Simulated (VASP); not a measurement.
# ZnO in VASP: further runs, part 3 of 3

VASP 6.6.1.

## Step 5: Work function, PBEsol

This run uses another cell than the first one, of 28.92 Å³/atom, 1.213 times its volume.

Contents of INCAR:

```
PREC = Accurate
ENCUT = 520
EDIFF = 1E-6
ISMEAR = 0
SIGMA = 0.05
LREAL = False
LASPH = True
NELM = 100
ALGO = Fast
ISIF = 2
LWAVE = False
LCHARG = True
LDIPOL = True
IDIPOL = 3
DIPOL = 0.5 0.5 0.500
GGA = PS
LVHAR = True
LVACPOTAV = True
KPAR = 8
```

Contents of KPOINTS:

```
Automatic mesh
0
Gamma
  8 6 1
```

Contents of POSCAR:

```
ZnO
1.0
    3.2493080000      0.0000000000      0.0000000000
    0.0000000000      5.2057090000      0.0000000000
    0.0000000000      0.0000000000     34.1939275176
Zn O
10 10
Direct
    0.0000000000      0.5000000000      0.3216945463
    0.4999999999      0.0000000000      0.3491261546
    0.5000000000      0.5000000000      0.4039893711
    0.9999999999      0.0000000000      0.4314209794
    0.0000000000      0.5000000000      0.4862841958
    0.4999999999      0.0000000000      0.5137158042
    0.5000000000      0.5000000000      0.5685790206
    0.9999999999      0.0000000000      0.5960106289
    0.0000000000      0.5000000000      0.6508738454
    0.4999999999      0.0000000000      0.6783054537
    0.4999999999      0.3790100000      0.3491261546
    0.0000000000      0.8790100000      0.3216945463
    0.9999999999      0.3790100000      0.4314209794
    0.5000000000      0.8790100000      0.4039893711
    0.4999999999      0.3790100000      0.5137158042
    0.0000000000      0.8790100000      0.4862841958
    0.9999999999      0.3790100000      0.5960106289
    0.5000000000      0.8790100000      0.5685790206
    0.4999999999      0.3790100000      0.6783054537
    0.0000000000      0.8790100000      0.6508738454
```

Potentials or basis: VASP PAW PBE potentials, release 64 (Zn, O).

Run with:

```
$ cat potpaw_PBE.64/Zn/POTCAR potpaw_PBE.64/O/POTCAR > POTCAR
$ mpirun -np 8 vasp_std > vasp.out
```

OUTCAR:

```text
PREC = Accurate
   ENCUT = 520
   EDIFF = 1E-6
   ISMEAR = 0
   LREAL = False
   LASPH = True
   NELM = 100
   ISIF = 2
   GGA = PS

 ion  position               nearest neighbor table
   1  0.000  0.500  0.322-  12 1.97  11 1.98  11 1.98
   2  0.500  0.000  0.349-  11 1.97  14 1.98  12 1.98  12 1.98
   3  0.500  0.500  0.404-  14 1.97  11 1.98  13 1.98  13 1.98
   4  1.000  0.000  0.431-  13 1.97  16 1.98  14 1.98  14 1.98
   5  0.000  0.500  0.486-  16 1.97  13 1.98  15 1.98  15 1.98
   6  0.500  0.000  0.514-  15 1.97  18 1.98  16 1.98  16 1.98
   7  0.500  0.500  0.569-  18 1.97  15 1.98  17 1.98  17 1.98
   8  1.000  0.000  0.596-  17 1.97  20 1.98  18 1.98  18 1.98
   9  0.000  0.500  0.651-  20 1.97  17 1.98  19 1.98  19 1.98
  10  0.500  0.000  0.678-  19 1.97  20 1.98  20 1.98
  11  0.500  0.379  0.349-   2 1.97   3 1.98   1 1.98   1 1.98
  12  0.000  0.879  0.322-   1 1.97   2 1.98   2 1.98
  13  1.000  0.379  0.431-   4 1.97   5 1.98   3 1.98   3 1.98
  14  0.500  0.879  0.404-   3 1.97   2 1.98   4 1.98   4 1.98
  15  0.500  0.379  0.514-   6 1.97   7 1.98   5 1.98   5 1.98
  16  0.000  0.879  0.486-   5 1.97   4 1.98   6 1.98   6 1.98
  17  1.000  0.379  0.596-   8 1.97   9 1.98   7 1.98   7 1.98
  18  0.500  0.879  0.569-   7 1.97   6 1.98   8 1.98   8 1.98
  19  0.500  0.379  0.678-  10 1.97   9 1.98   9 1.98
  20  0.000  0.879  0.651-   9 1.97   8 1.98  10 1.98  10 1.98

  LATTYP: Found a simple orthorhombic cell.
 ALAT       =     3.2493080000
 B/A-ratio  =     1.6020977390
 C/A-ratio  =    10.5234491521

  Lattice vectors:

 A1 = (   3.2493080000,   0.0000000000,   0.0000000000)
 A2 = (   0.0000000000,   5.2057090000,   0.0000000000)
 A3 = (   0.0000000000,   0.0000000000,  34.1939275176)

Analysis of symmetry for initial positions (statically):
=====================================================================
 Subroutine PRICEL returns:
 Original cell was already a primitive cell.

 Routine SETGRP: Setting up the symmetry group for a
 simple orthorhombic supercell.

 Subroutine GETGRP returns: Found  4 space group operations
 (whereof  2 operations were pure point group operations)
 out of a pool of  8 trial point group operations.

The static configuration has the point symmetry C_1h.
[... 182 lines left out ...]
 maximum number of plane-waves:     15648
   NGX = 13   NGY = 19   NGZ =127

 dipolmoment           0.000000      0.000000     -0.000000 electrons x Angstroem

 number of electron     180.0000015 magnetization

 dipolmoment           0.000000      0.000000      0.000000 electrons x Angstroem

 Free energy of the ion-electron system (eV)
  ---------------------------------------------------
  ext. energy  EPLUGINS =         0.00000000
  ---------------------------------------------------
  free energy    TOTEN  =       -94.19340475 eV

  energy without entropy =      -94.19340475  energy(sigma->0) =      -94.19340475

 E-fermi :  -2.2900     XC(G=0):  -5.0110

 val. band max:       -2.5178229153   @ k =   0.0000   0.0000   0.0000
 cond. band min:      -2.0772757089   @ k =   0.0000   0.0000   0.0000
 fundamental gap:      0.4405472063
 Fermi energy:        -2.2900080599

 k-point     1 :       0.0000    0.0000    0.0000
  band No.  band energies     occupation
      1     -20.8266      2.00000
      2     -20.7538      2.00000
      3     -20.5999      2.00000
      4     -20.3856      2.00000
      5     -20.1888      2.00000
      6     -20.0468      2.00000
[... 2089 lines left out ...]
    101       3.8182      0.00000
    102       3.8182      0.00000
 [bands above 102 left out]

------------------------ aborting loop because EDIFF is reached ----------------------------------------

  FORCE on cell =-STRESS in cart. coord.  units (eV):
  Direction    XX          YY          ZZ          XY          YZ          ZX
  --------------------------------------------------------------------------------------
  -------------------------------------------------------------------------------------
  Total       -4.2068935     -5.0013436     -2.9083433      0.0000000      0.0000000      0.0000000
  in kB      -11.6533918    -13.8540745     -8.0563160      0.0000000      0.0000000      0.0000000
  external PRESSURE =     -11.1879274 kB  Pullay stress =       0.0000000 kB

 VOLUME and BASIS-vectors are now :
 -----------------------------------------------------------------------------
  energy-cutoff  :      520.00
  volume of cell :      578.39
      direct lattice vectors                 reciprocal lattice vectors
     3.249308000  0.000000000  0.000000000     0.307757836  0.000000000  0.000000000
     0.000000000  5.205709000  0.000000000     0.000000000  0.192096792  0.000000000
     0.000000000  0.000000000 34.193927518     0.000000000  0.000000000  0.029244959

 POSITION                                       TOTAL-FORCE (eV/Angst)
 -----------------------------------------------------------------------------------
      0.00000      2.60285     11.00000         0.000000      1.344055      1.260967
      1.62465      0.00000     11.93799         0.000000     -0.774739     -0.760946
      1.62465      2.60285     13.81398         0.000000      0.166143      0.179572
      3.24931      0.00000     14.75198         0.000000     -0.167624     -0.087743
      0.00000      2.60285     16.62797         0.000000     -0.048805      0.039231
      1.62465      0.00000     17.56596         0.000000     -0.048805     -0.039231
[... 12 lines left out ...]
      1.62465      1.97302     23.19393         0.000000     -0.675342     -0.189180
      0.00000      4.57587     22.25593         0.000000     -0.018782      0.913484
 -----------------------------------------------------------------------------------
    total drift:                                0.000002     -0.006425      0.000069

  FREE ENERGIE OF THE ION-ELECTRON SYSTEM (eV)
  ---------------------------------------------------
  free  energy   TOTEN  =       -94.1934047480 eV

  energy  without entropy=      -94.1934047480  energy(sigma->0) =      -94.19340475

 vacuum level on the upper side and lower side of the slab         2.652         2.652
```

OSZICAR:

```text
N       E                     dE             d eps       ncg     rms          rms(c)
DAV:   1     0.193480799701E+04    0.19348E+04   -0.82132E+04  4344   0.182E+03
DAV:   2     0.307008611879E+03   -0.16278E+04   -0.15331E+04  4712   0.458E+02
DAV:   3    -0.729981803909E+02   -0.38001E+03   -0.37300E+03  4684   0.217E+02
[... 19 lines left out ...]
RMM:  23    -0.941933871772E+02   -0.36761E-04   -0.16826E-06  3333   0.336E-03    0.782E-04
RMM:  24    -0.941933969159E+02   -0.97388E-05   -0.36910E-07  2480   0.126E-03    0.689E-04
RMM:  25    -0.941934014000E+02   -0.44840E-05   -0.13065E-07  1972   0.882E-04    0.546E-04
RMM:  26    -0.941934040468E+02   -0.26469E-05   -0.15716E-07  2771   0.107E-03    0.282E-04
RMM:  27    -0.941934047480E+02   -0.70115E-06   -0.43289E-08  1837   0.666E-04
   1 F= -.94193405E+02 E0= -.94193405E+02  d E =-.867526E-11
```

stdout:

```text
POSCAR found type information on POSCAR ZnO
 POSCAR found :  2 types and      20 ions
 scaLAPACK will be used
 -----------------------------------------------------------------------------
|                                                                             |
[... 53 lines left out ...]
|     field-free region was found. Please increase the size of  your cell     |
|     in the dimension of the dipole correction to obtain accurate            |
|     workfunction values.                                                    |
|                                                                             |
 -----------------------------------------------------------------------------
```

It took 8.9 min on 8 MPI ranks of Intel Xeon Platinum 8488C (Sapphire Rapids), shared host; peak memory 1.1 GiB.

Results:

```yaml
Free_energy: -94.1934 eV
Largest_force: 1.843 eV/Å
Band_gap_on_the_k_mesh: 0.44 eV, direct
Ionisation_potential_of_the_upper_face: 5.17 eV
```

Forces in eV/Å, atoms in the order of the input:
```
Zn   0.000  1.344  1.261
Zn   0.000 -0.775 -0.761
Zn   0.000  0.166  0.180
Zn   0.000 -0.168 -0.088
Zn   0.000 -0.049  0.039
Zn   0.000 -0.049 -0.039
Zn   0.000 -0.168  0.088
Zn   0.000  0.166 -0.180
Zn   0.000 -0.775  0.761
Zn   0.000  1.344 -1.261
O    0.000 -0.019 -0.913
O    0.000 -0.675  0.189
O    0.000  0.081 -0.135
O    0.000  0.032  0.314
O    0.000  0.062 -0.065
O    0.000  0.062  0.065
O    0.000  0.032 -0.314
O    0.000  0.081  0.135
O    0.000 -0.675 -0.189
O    0.000 -0.019  0.913
```

Caveat: the PAW data sets were made with another functional, which shifts forces and pressure a little.

## Step 6: Overview

| cell | vacuum (Å) | gap on the mesh (eV) | largest force (eV/Å) |
| --- | --- | --- | --- |
| Pmn2_1, 23.84 Å³/atom | - | 0.44 | 1.84 |
| Pmn2_1, 14.54 Å³/atom | 5 | 0.36 | 1.80 |
| Pmn2_1, 18.77 Å³/atom | 10 | 0.44 | 1.84 |
| Pmn2_1, 28.92 Å³/atom | 22 | 0.44 | 1.84 |

Alike in all rows: task work function; level PBEsol; potentials or basis VASP PAW PBE potentials, release 64 (Zn, O); no spin polarisation; k mesh 8 × 6 × 1; cutoff (eV) 520; smearing gaussian 0.05 eV.

Without relaxation the gap runs from 0.36 eV (PBEsol) to 0.44 eV (PBEsol).

Caveats: the PAW data sets were made with another functional, which shifts forces and pressure a little.

Absolute energies hang on the potentials; compare differences alone.

Refining the calculation:

There is a warning in the output of one of the VASP runs behind these results (ZnO, PBEsol, 8×6×1 mesh; its input isn't in this part, but step 6 uses its results):

```
The minimum charge density times volume of the cell along the axis
of the dipole correction is larger 1E-1, which could mean that your
workfunction is not accurate as there is no field free region in
your cell. Please consider either increasing the size of your cell
along the dipole correction (vacuum dimension) or perhaps
increasing the precision of your calculation.
```

The vacuum is too thin. The density hasn't died away where the dipole correction puts its step in the potential, so the correction isn't reliable.

The run was repeated with 8 Å more vacuum around the slab, and nothing else changed.

The warning no longer appears.

|  | first run | second run |
| --- | --- | --- |
| gap on the k mesh (eV) | 0.36 | 0.44 |
| largest force on an atom, counting any that are held fixed (eV/Å) | 1.804 | 1.842 |

With the change the gap rises by 0.08 eV and the largest force rises by 0.038 eV/Å. As far as this setting goes, the second run's values are the better ones. The other settings are as before, and weren't tested. A separate warning, that VASP found no points to average the vacuum level over, does appear in that run's output, so the level should be checked against the potential. The second run is a new one, and none of those above.

Both runs used VASP 6.6.1, the later one in a build with local bug fixes that don't change this comparison. The second took 21 min on one core of an Intel Xeon 6975P-C, on a shared host.
